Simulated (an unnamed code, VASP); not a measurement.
MgCd5O6: VASP beside the unnamed code

```xyz
12
Lattice="3.3277 0.0000 0.0000 0.0000 3.3277 0.0000 0.0000 0.0000 14.1253" Properties=species:S:1:pos:R:3 pbc="T T T"
Mg    1.6639    1.6639    7.0626
Cd    0.0000    0.0000    9.3286
Cd    1.6639    1.6639   11.6957
Cd    0.0000    0.0000    0.0000
Cd    1.6639    1.6639    2.4296
Cd    0.0000    0.0000    4.7967
O     0.0000    0.0000   11.7080
O     1.6639    1.6639    0.0000
O     0.0000    0.0000    2.4173
O     1.6639    1.6639    4.9122
O     0.0000    0.0000    7.0626
O     1.6639    1.6639    9.2131
```

Alike in both runs: functional PBE; k mesh 6 × 6 × 1; occupations gaussian, width 0.1 eV; no spin polarisation.

The unnamed code relaxed the structure, and its values are those at the end. VASP's run is a single point on that final structure, the one shown.

|  | VASP | unnamed code |
| --- | --- | --- |
| version | VASP 6.6.1 | unnamed code |
| potentials or method | VASP PAW PBE potentials, release 64 (Mg_sv, Cd_sv_GW, O), cutoff 600 eV | scalar-relativistic, plane waves, PAW |
| valence electrons in the cell | 146 | 146 |

|  | VASP | unnamed code | unnamed code less VASP |
| --- | --- | --- | --- |
| gap on the k mesh at the Fermi level (eV) | none | none | - |
| rms of the force components (eV/Å) | 0.007 | 0.005 | -0.0013 |

A gap of «none» marks a metal or a gap that the smearing closes. With one functional, cell and mesh, what is left measures potentials, basis and numerics.

The k mesh is coarse, so the values compare programs but aren't converged. Noted on VASP's run: the cutoff is short for stress, so the pressure is rough.

Refining the calculation:

A setting needs another look in the VASP run above. ENCUT = 600 eV leaves little margin over the default cutoff (ENMAX) of the Mg_sv potential. An incomplete basis shows most in the stress, where it acts as a false pressure (Pulay stress), and so also in a relaxed cell. The usual choice for stresses is about 1.3 times the largest ENMAX.

So the calculation was run again with this line in the INCAR, all else as before:

```
ENCUT = 650
```

|  | first run | second run |
| --- | --- | --- |
| pressure (GPa) | -0.73 | -0.34 |

With the change the pressure rises by 0.39 GPa. As far as this setting goes, the second run's values are the better ones. The other settings and the input cell are as before, and weren't tested.

Both runs used VASP 6.6.1, the later one in a build with local bug fixes that don't change this comparison.

Command lines:

- VASP: `mpirun -np 1 vasp_std > vasp.out`
- unnamed code: `dft run input.yaml --threads 1 --pin off --max-ram 2560MiB --backend cpu --events-out ev --progress --plain --runs-dir out`
